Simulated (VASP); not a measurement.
# GW on CsSnI3, part 3 of 4

Wanted: how far GW moves the Kohn-Sham levels of CsSnI3. The cell has space group Pm-3m, a computed entry that need not be the common form of this compound. The start is a computed cell from the Materials Project.

VASP 6.6.1, plane waves and PAW; the level of theory is named at each step.

So far. Step 3 (Ground state): The cell has a gap of 0.470 eV on mesh and path. Spin-orbit coupling is left out, which can shift or reorder these edges. Step 4 (Empty bands): WAVECAR now holds 568 bands for 44 electrons. Its independent-particle dielectric tensor has xx, yy, zz = 29.1, 29.1, 29.1 on this mesh, which isn't tested for convergence in mesh or bands and lacks local fields.

### Step 5. evGW0 (continued)

Level of this step: evGW0 on PBE; plane waves and PAW (Cs_sv_GW, I_GW, Sn_d_GW) (VASP).

OUTCAR, selected parts (step 5):

```text
   k-points           NKPTS =     10   k-points in BZ     NKDIM =     64   number of bands    NBANDS=    568

   NELECT =      44.0000    total number of electrons

 E-fermi :   2.6472

 QP shifts <psi_nk| G(iteration)W_0 |psi_nk>: iteration 1
 for sc-GW calculations column KS-energies equals QP-energies in previous step
 and V_xc(KS)=  KS-energies - (<T + V_ion + V_H > + <T+V_H+V_ion>^1  + <V_x>^1)
 k-point   1 :       0.0000    0.0000    0.0000
  band No.  KS-energies  QP-energies   sigma(KS)   V_xc(KS)     V^pw_x(r,r')   Z            occupation Imag(sigma)
    ...
     19       0.3230      -0.6095     -11.9857     -10.6685     -13.9228       0.7079       2.0000       0.1888
     20       0.4619      -0.4012     -12.1309     -10.9161     -13.9491       0.7104       2.0000       0.1832
     21       0.4619      -0.4012     -12.1309     -10.9161     -13.9491       0.7104       2.0000       0.1832
     22       0.4619      -0.4012     -12.1309     -10.9161     -13.9491       0.7104       2.0000       0.1832
     23       4.7674       4.8843      -5.6738      -5.8212      -2.4591       0.7930       0.0000      -0.1070
     24       5.7709       5.9816      -5.7589      -6.0257      -2.5522       0.7900       0.0000      -0.1148
     25       5.7709       5.9816      -5.7589      -6.0257      -2.5522       0.7900       0.0000      -0.1148
     26       6.1116       6.3519      -6.6270      -6.9359      -3.1849       0.7779       0.0000      -0.1223
    ...

 k-point   2 :       0.2500    0.0000    0.0000
  band No.  KS-energies  QP-energies   sigma(KS)   V_xc(KS)     V^pw_x(r,r')   Z            occupation Imag(sigma)
    ...
     19       0.2480      -0.6891     -11.8272     -10.5034     -13.7681       0.7079       2.0000       0.1900
     20       0.3954      -0.4856     -12.0490     -10.8072     -13.9006       0.7094       2.0000       0.1853
     21       0.3954      -0.4856     -12.0490     -10.8072     -13.9006       0.7094       2.0000       0.1853
     22       0.4535      -0.3404     -11.9338     -10.8230     -13.5240       0.7147       2.0000       0.1789
     23       5.3039       5.5151      -9.1395      -9.4254      -5.3745       0.7388       0.0000      -0.1448
     24       5.3422       5.5182      -6.9782      -7.2062      -3.5605       0.7721       0.0000      -0.1190
     25       6.0930       6.3231      -5.9042      -6.1968      -2.6388       0.7864       0.0000      -0.1176
     26       6.2324       6.5064      -6.0517      -6.4010      -2.7844       0.7843       0.0000      -0.1168
    ...

 QP shifts <psi_nk| G(iteration)W_0 |psi_nk>: iteration 2
 k-point   1 :       0.0000    0.0000    0.0000
  band No. old QP-enery  QP-energies   sigma(KS)   T+V_ion+V_H  V^pw_x(r,r')   Z            occupation Imag(sigma)
    ...
     19      -0.6095      -0.8348     -11.9193      10.9915     -13.9228       0.7078       2.0000       0.1955
     20      -0.4012      -0.6106     -12.0739      11.3779     -13.9491       0.7106       2.0000       0.1878
     21      -0.4012      -0.6106     -12.0739      11.3779     -13.9491       0.7106       2.0000       0.1878
     22      -0.4012      -0.6106     -12.0739      11.3779     -13.9491       0.7106       2.0000       0.1878
     23       4.8843       4.9050      -5.6782      10.5886      -2.4591       0.7949       0.0000      -0.1069
     24       5.9816       6.0123      -5.7762      11.7966      -2.5522       0.7921       0.0000      -0.1143
     25       5.9816       6.0123      -5.7762      11.7966      -2.5522       0.7921       0.0000      -0.1143
     26       6.3519       6.3828      -6.6559      13.0475      -3.1849       0.7785       0.0000      -0.1230
    ...

 QP shifts <psi_nk| G(iteration)W_0 |psi_nk>: iteration 3
 k-point   1 :       0.0000    0.0000    0.0000
  band No. old QP-enery  QP-energies   sigma(KS)   T+V_ion+V_H  V^pw_x(r,r')   Z            occupation Imag(sigma)
    ...
     19      -0.8348      -0.8907     -11.9052      10.9915     -13.9228       0.7081       2.0000       0.1972
     20      -0.6106      -0.6626     -12.0617      11.3779     -13.9491       0.7107       2.0000       0.1891
     21      -0.6106      -0.6626     -12.0617      11.3779     -13.9491       0.7107       2.0000       0.1891
     22      -0.6106      -0.6626     -12.0617      11.3779     -13.9491       0.7107       2.0000       0.1891
     23       4.9050       4.9068      -5.6814      10.5886      -2.4591       0.7951       0.0000      -0.1072
     24       6.0123       6.0149      -5.7810      11.7966      -2.5522       0.7921       0.0000      -0.1139
     25       6.0123       6.0149      -5.7810      11.7966      -2.5522       0.7921       0.0000      -0.1139
     26       6.3828       6.3847      -6.6622      13.0475      -3.1849       0.7784       0.0000      -0.1231
    ...

 QP shifts <psi_nk| G(iteration)W_0 |psi_nk>: iteration 4
 k-point   1 :       0.0000    0.0000    0.0000
  band No. old QP-enery  QP-energies   sigma(KS)   T+V_ion+V_H  V^pw_x(r,r')   Z            occupation Imag(sigma)
    ...
     19      -0.8907      -0.9048     -11.9020      10.9915     -13.9228       0.7081       2.0000       0.1976
     20      -0.6626      -0.6758     -12.0591      11.3779     -13.9491       0.7108       2.0000       0.1894
     21      -0.6626      -0.6758     -12.0591      11.3779     -13.9491       0.7108       2.0000       0.1894
     22      -0.6626      -0.6758     -12.0591      11.3779     -13.9491       0.7108       2.0000       0.1894
     23       4.9068       4.9064      -5.6823      10.5886      -2.4591       0.7951       0.0000      -0.1073
     24       6.0149       6.0147      -5.7820      11.7966      -2.5522       0.7922       0.0000      -0.1138
     25       6.0149       6.0147      -5.7820      11.7966      -2.5522       0.7922       0.0000      -0.1138
     26       6.3847       6.3842      -6.6634      13.0475      -3.1849       0.7781       0.0000      -0.1233
    ...

[... 7 parts as in an earlier step ...]

[... 29 further parts left out ...]
```

This step gave:

```yaml
quasiparticle_gap_on_the_mesh: 1.133 eV
smallest_direct_quasiparticle_gap_on_the_mesh: 1.133 eV
gap_of_the_starting_orbitals_on_the_mesh: 0.4704 eV
```

QP gap by iteration, by row:

```tsv
iteration	gap (eV)	direct gap (eV)
1	1.028	1.028
2	1.116	1.116
3	1.131	1.131
4	1.133	1.133
```

GW takes the gap from 0.470 to 1.133 eV. Spin-orbit coupling is left out. The value holds for 568 bands, ENCUTGW = 100 eV and this mesh, and isn't shown to be converged in them. VASP warns that the automatic setting of its frequency mesh failed and advises more k points, so the value is in doubt.

### Step 6. evGW

This step: evGW on PBE; plane waves and PAW (Cs_sv_GW, I_GW, Sn_d_GW) (VASP 6.6.1).

The levels are updated in both G and W; wider gaps weaken the screening and open the gap further.

The input, INCAR:

```
SYSTEM = CsSnI3
PREC = Accurate
ENCUT = 300
ISMEAR = 0
SIGMA = 0.01
LREAL = .FALSE.
GGA = PE
NBANDS = 568
ALGO = EVGW
NELMGW = 4
ENCUTGW = 100
NOMEGA = 48
PRECFOCK = Fast
NBANDSGW = 32
LWAVE = .FALSE.
LCHARG = .FALSE.
```

The input, POSCAR:

```
CsSnI3
1.0
    6.2862280000      0.0000000000      0.0000000000
    0.0000000000      6.2862280000      0.0000000000
    0.0000000000      0.0000000000      6.2862280000
Cs I Sn
1 3 1
Direct
    0.5000000000      0.5000000000      0.5000000000
    0.5000000000      0.0000000000      0.0000000000
    0.0000000000      0.0000000000      0.5000000000
    0.0000000000      0.5000000000      0.0000000000
    0.0000000000      0.0000000000      0.0000000000
```

The input, KPOINTS:

```
Automatic mesh
0
Gamma
4 4 4
0 0 0
```

Potentials, in the order of the species: Cs_sv_GW, I_GW and Sn_d_GW (PBE family, release 64).

Started as:

```sh
$ mpirun -np 8 vasp_std
```

The log of the run:

```text
[banner, memory and clock lines left out]
running    8 mpi-ranks, on    1 nodes
 distrk:  each k-point on    8 cores,    1 groups
 distr:  one band on    1 cores,    8 groups

 POSCAR found type information on POSCAR CsI Sn
 POSCAR found :  3 types and       5 ions
 [... a notice as in an earlier step ...]

 [... a notice as in an earlier step ...]

 LDA part: xc-table for (Slater+PW92), standard interpolation
 found WAVECAR, reading the header
 POSCAR, INCAR and KPOINTS ok, starting setup
 FFT: planning ... GRIDC
 FFT: planning ... GRID_SOFT
 FFT: planning ... GRID
 reading WAVECAR
 the WAVECAR file was read successfully
 initial charge from wavefunction
 available memory per node:     84.25 GB, setting MAXMEM to     86271

 The Fermi energy was updated, please check that it is located mid-gap
 values below the HOMO (VB) or above the LUMO (CB) will cause erroneous energies
 E-fermi :   2.6472

 calculate exact exchange contribution
 the WAVEDER file was read successfully
 [... a notice as in an earlier step ...]

energies w=
    0.000    0.000    0.335    0.000    0.668    0.000    0.999    0.000
    1.325    0.000    1.647    0.000    1.964    0.000    2.274    0.000
    2.579    0.000    2.878    0.000    3.172    0.000    3.461    0.000
    3.746    0.000    4.028    0.000    4.307    0.000    4.585    0.000
    4.863    0.000    5.141    0.000    5.422    0.000    5.707    0.000
    5.996    0.000    6.292    0.000    6.597    0.000    6.913    0.000
    7.241    0.000    7.586    0.000    7.949    0.000    8.334    0.000
    8.747    0.000    9.192    0.000    9.676    0.000   10.207    0.000
   10.794    0.000   11.452    0.000   12.196    0.000   13.048    0.000
   14.038    0.000   15.205    0.000   16.606    0.000   18.322    0.000
   20.477    0.000   23.266    0.000   27.016    0.000   32.324    0.000
   40.394    0.000   54.097    0.000   82.359    0.000  173.959    0.000
 responsefunction array rank=     592
 LDA part: xc-table for (Slater+PW92), standard interpolation

 min. memory requirement per mpi rank    770.8 MB, per node   6166.5 MB

 allocating   6 responsefunctions rank=   592
 shmem allocating  48 responsefunctions rank=   592
 response function shared by NCSHMEM nodes    1
 Doing            6  frequencies on each core in blocks of           48
NQ=   1    0.0000    0.0000    0.0000,
|.........|.........|.........|.........|.........|.........|.........|.........
 performed       1901000 updates of chi_q(r,r)
[... 14 lines left out ...]
|.........|.........|.........|.........|.........|.........|.........|.........
 performed      14557000 updates of chi_q(r,r)
 total number of BLAS operations      37382.25 Gflops
NQ=   6    0.5000    0.5000    0.0000,
|.........|.........|.........|.........|.........|.........|.........|.........
 performed      16966000 updates of chi_q(r,r)
 total number of BLAS operations      43256.90 Gflops
NQ=   7    0.2500    0.2500    0.2500,
|.........|.........|.........|.........|.........|.........|.........|.........
 performed      19812000 updates of chi_q(r,r)
 total number of BLAS operations      50890.23 Gflops
NQ=   8    0.5000    0.2500    0.2500,
|.........|.........|.........|.........|.........|.........|.........|.........
 performed      23167000 updates of chi_q(r,r)
 total number of BLAS operations      59549.81 Gflops
NQ=   9    0.5000    0.5000    0.2500,
|.........|.........|.........|.........|.........|.........|.........|.........
 performed      26158000 updates of chi_q(r,r)
 total number of BLAS operations      67162.78 Gflops
NQ=  10    0.5000    0.5000    0.5000,
|.........|.........|.........|.........|.........|.........|.........|.........
 performed      28059000 updates of chi_q(r,r)
 total number of BLAS operations      71796.85 Gflops
 resolving degeneracies of screened two electron integrals

 calculate QP shifts <psi_nk| G(iteration)W_0 |psi_nk>: iteration 1
 allocating   6 responsefunctions rank=   592
 shmem allocating  48 responsefunctions rank=   592
 response function shared by NCSHMEM nodes    1
 Doing            6  frequencies on each core in blocks of           48
NQ=   1    0.0000    0.0000    0.0000,
|.........|.........|.........|.........|.........|.........|.........|.........
 performed       1901000 updates of chi_q(r,r)
 total number of BLAS operations       5240.36 Gflops
NQ=   2    0.2500    0.0000    0.0000,
|.........|.........|.........|.........|.........|.........|.........|.........
 performed       4965000 updates of chi_q(r,r)
 total number of BLAS operations      12764.27 Gflops
NQ=   3    0.5000    0.0000    0.0000,
|.........|.........|.........|.........|.........|.........|.........|.........
 performed       7411000 updates of chi_q(r,r)
 total number of BLAS operations      19484.77 Gflops
NQ=   4    0.2500    0.2500    0.0000,
|.........|.........|.........|.........|.........|.........|.........|.........
 performed      10984000 updates of chi_q(r,r)
 total number of BLAS operations      28353.54 Gflops
NQ=   5    0.5000    0.2500    0.0000,
|.........|.........|.........|.........|.........|.........|.........|.........
 performed      14557000 updates of chi_q(r,r)
 total number of BLAS operations      37382.25 Gflops
NQ=   6    0.5000    0.5000    0.0000,
|.........|.........|.........|.........|.........|.........|.........|.........
 performed      16966000 updates of chi_q(r,r)
 total number of BLAS operations      43256.90 Gflops
NQ=   7    0.2500    0.2500    0.2500,
|.........|.........|.........|.........|.........|.........|.........|.........
 performed      19812000 updates of chi_q(r,r)
 total number of BLAS operations      50890.23 Gflops
NQ=   8    0.5000    0.2500    0.2500,
|.........|.........|.........|.........|.........|.........|.........|.........
 performed      23167000 updates of chi_q(r,r)
 total number of BLAS operations      59549.81 Gflops
NQ=   9    0.5000    0.5000    0.2500,
|.........|.........|.........|.........|.........|.........|.........|.........
 performed      26158000 updates of chi_q(r,r)
 total number of BLAS operations      67162.78 Gflops
NQ=  10    0.5000    0.5000    0.5000,
|.........|.........|.........|.........|.........|.........|.........|.........
 performed      28059000 updates of chi_q(r,r)
 total number of BLAS operations      71796.85 Gflops
 resolving degeneracies of screened two electron integrals

 calculate QP shifts <psi_nk| G(iteration)W_0 |psi_nk>: iteration 2
 allocating   6 responsefunctions rank=   592
 shmem allocating  48 responsefunctions rank=   592
 response function shared by NCSHMEM nodes    1
 Doing            6  frequencies on each core in blocks of           48
NQ=   1    0.0000    0.0000    0.0000,
|.........|.........|.........|.........|.........|.........|.........|.........
 performed       1901000 updates of chi_q(r,r)
 total number of BLAS operations       5240.36 Gflops
NQ=   2    0.2500    0.0000    0.0000,
|.........|.........|.........|.........|.........|.........|.........|.........
 performed       4965000 updates of chi_q(r,r)
 total number of BLAS operations      12764.27 Gflops
NQ=   3    0.5000    0.0000    0.0000,
|.........|.........|.........|.........|.........|.........|.........|.........
 performed       7411000 updates of chi_q(r,r)
 total number of BLAS operations      19484.77 Gflops
NQ=   4    0.2500    0.2500    0.0000,
|.........|.........|.........|.........|.........|.........|.........|.........
 performed      10984000 updates of chi_q(r,r)
 total number of BLAS operations      28353.54 Gflops
NQ=   5    0.5000    0.2500    0.0000,
|.........|.........|.........|.........|.........|.........|.........|.........
 performed      14557000 updates of chi_q(r,r)
 total number of BLAS operations      37382.25 Gflops
NQ=   6    0.5000    0.5000    0.0000,
|.........|.........|.........|.........|.........|.........|.........|.........
 performed      16966000 updates of chi_q(r,r)
 total number of BLAS operations      43256.90 Gflops
NQ=   7    0.2500    0.2500    0.2500,
|.........|.........|.........|.........|.........|.........|.........|.........
 performed      19812000 updates of chi_q(r,r)
 total number of BLAS operations      50890.23 Gflops
NQ=   8    0.5000    0.2500    0.2500,
|.........|.........|.........|.........|.........|.........|.........|.........
 performed      23167000 updates of chi_q(r,r)
 total number of BLAS operations      59549.81 Gflops
NQ=   9    0.5000    0.5000    0.2500,
|.........|.........|.........|.........|.........|.........|.........|.........
 performed      26158000 updates of chi_q(r,r)
 total number of BLAS operations      67162.78 Gflops
NQ=  10    0.5000    0.5000    0.5000,
|.........|.........|.........|.........|.........|.........|.........|.........
 performed      28059000 updates of chi_q(r,r)
 total number of BLAS operations      71796.85 Gflops
 resolving degeneracies of screened two electron integrals

 calculate QP shifts <psi_nk| G(iteration)W_0 |psi_nk>: iteration 3
 allocating   6 responsefunctions rank=   592
 shmem allocating  48 responsefunctions rank=   592
 response function shared by NCSHMEM nodes    1
 Doing            6  frequencies on each core in blocks of           48
NQ=   1    0.0000    0.0000    0.0000,
|.........|.........|.........|.........|.........|.........|.........|.........
 performed       1901000 updates of chi_q(r,r)
 total number of BLAS operations       5240.36 Gflops
NQ=   2    0.2500    0.0000    0.0000,
|.........|.........|.........|.........|.........|.........|.........|.........
 performed       4965000 updates of chi_q(r,r)
 total number of BLAS operations      12764.27 Gflops
NQ=   3    0.5000    0.0000    0.0000,
|.........|.........|.........|.........|.........|.........|.........|.........
 performed       7411000 updates of chi_q(r,r)
 total number of BLAS operations      19484.77 Gflops
NQ=   4    0.2500    0.2500    0.0000,
|.........|.........|.........|.........|.........|.........|.........|.........
 performed      10984000 updates of chi_q(r,r)
 total number of BLAS operations      28353.54 Gflops
NQ=   5    0.5000    0.2500    0.0000,
|.........|.........|.........|.........|.........|.........|.........|.........
 performed      14557000 updates of chi_q(r,r)
 total number of BLAS operations      37382.25 Gflops
NQ=   6    0.5000    0.5000    0.0000,
|.........|.........|.........|.........|.........|.........|.........|.........
 performed      16966000 updates of chi_q(r,r)
 total number of BLAS operations      43256.90 Gflops
NQ=   7    0.2500    0.2500    0.2500,
|.........|.........|.........|.........|.........|.........|.........|.........
 performed      19812000 updates of chi_q(r,r)
 total number of BLAS operations      50890.23 Gflops
NQ=   8    0.5000    0.2500    0.2500,
|.........|.........|.........|.........|.........|.........|.........|.........
 performed      23167000 updates of chi_q(r,r)
 total number of BLAS operations      59549.81 Gflops
NQ=   9    0.5000    0.5000    0.2500,
|.........|.........|.........|.........|.........|.........|.........|.........
 performed      26158000 updates of chi_q(r,r)
 total number of BLAS operations      67162.78 Gflops
NQ=  10    0.5000    0.5000    0.5000,
|.........|.........|.........|.........|.........|.........|.........|.........
 performed      28059000 updates of chi_q(r,r)
 total number of BLAS operations      71796.85 Gflops
 resolving degeneracies of screened two electron integrals

 calculate QP shifts <psi_nk| G(iteration)W_0 |psi_nk>: iteration 4
 entering main loop
```

The job ended after 85 min (8 MPI ranks of AMD EPYC 7R43, shared host; peak memory 6.7 GiB; 11 h of CPU time).

### Rerun on a finer frequency grid

The log of the run of evGW0 on PBE for CsSnI3 with 568 bands and a gap of 1.133 eV flags a fault:

```text
|     Automatic setting of frequency mesh for GW failed. Frequency mesh       |
|     properly not suitable for determining QP energies. Consider             |
|     increasing number of kpoints.                                           |
```

NOMEGA = 48 has to cover frequencies up to 174 eV, and near 10 eV its points are 0.53 eV apart. Its first step, 0.34 eV, is too large beside a starting gap of 0.47 eV. The warning suggests more k points, but the grid itself can be refined on the same mesh. A coarse grid also brings a wide broadening, because the default CSHIFT goes as OMEGAMAX/NOMEGA, and that shifts the quasiparticle levels.

The cure is more frequencies, with the end of the grid's dense part (OMEGAMAX) set by hand. CSHIFT is fixed as well, or the broadening would change with every grid. After a fresh ground state and empty bands, the GW step runs with these changes:

```diff
-NOMEGA = 48
+NOMEGA = 384
+MAXMEM = 1400
+OMEGAMAX = 30
+CSHIFT = 0.2
```

MAXMEM only caps each rank's memory. One finer run alone wouldn't show convergence, so it is part of a series:

| run | NOMEGA | OMEGAMAX (eV) | CSHIFT (eV) | spacing near 10 eV (eV) | grid warning | gap (eV) | wall time |
| --- | --- | --- | --- | --- | --- | --- | --- |
| first run | 48 | default | default | 0.53 | yes | 1.133 | 71 min |
| the same again | 48 | default | default | 0.53 | yes | 1.133 | 66 min |
| test | 192 | 30 | 0.4 | 0.17 | no | 1.107 | 82 min |
| test | 192 | 30 | 0.2 | 0.17 | no | 1.060 | 1.5 h |
| rerun | 384 | 30 | 0.2 | 0.15 | no | 1.059 | 1.6 h |
| test | 384 | 30 | 0.1 | 0.15 | no | 1.039 | 89 min |

Doubling the grid from 192 to 384 points moves the gap by 1 meV, and the warning is gone. By the logs the larger grid is hardly any finer near 10 eV, so it doesn't test the spacing there. Halving the broadening from 0.4 to 0.2 eV moves it by 47 meV, and halving it again by 20 meV. Apart from that spacing, the frequency integration is now good to about 0.05 eV. The first run was on 8 MPI ranks of AMD EPYC 7R43 (Zen 3), shared host. The new runs used another build of VASP 6.6.1, on 8 MPI ranks of AMD EPYC (Zen 4) in a virtual machine, shared host.

Both GW runs, repeated in this way:

| run | first gap (eV) | rerun (eV) | change (eV) | NOMEGA | last doubling (eV) | wall time, on various hosts |
| --- | --- | --- | --- | --- | --- | --- |
| evGW0 on PBE | 1.133 | 1.059 | -0.075 | 48 → 384 | -0.001 | 71 min (8 ranks) → 1.6 h (8 ranks) |
| evGW on PBE (step 6) | 1.242 | 1.186 | -0.056 | 48 → 384 | 0.000 | 85 min (8 ranks) → 76 min (8 ranks) |

The coarse grids put every gap too high, by 0.06 to 0.07 eV. The reruns' values replace them. Differences between these gaps change by up to 0.018 eV. Anything else that rests on VASP's first quasiparticle levels still carries the first grid's error. The reruns keep the bands, response cutoff and k mesh of the first, so they say nothing about convergence in those.

[end of part 3 of 4]

[Lines on the potential files, build, host, timing and source positions are cut from VASP's logs without a mark.]

[Logs are printed without paths, hosts, clocks, repeated set-up lines and the standing remarks that a program may print on its own settings, such as how far it seeks lower states.]

[Hosts, paths, dates, database ids (printed as entryN), source tags and the programs' standing remarks are cut or masked in the printed files.]

[Pressures printed for these runs are not shown converged in the cutoff: they can be off by several GPa and have the wrong sign.]
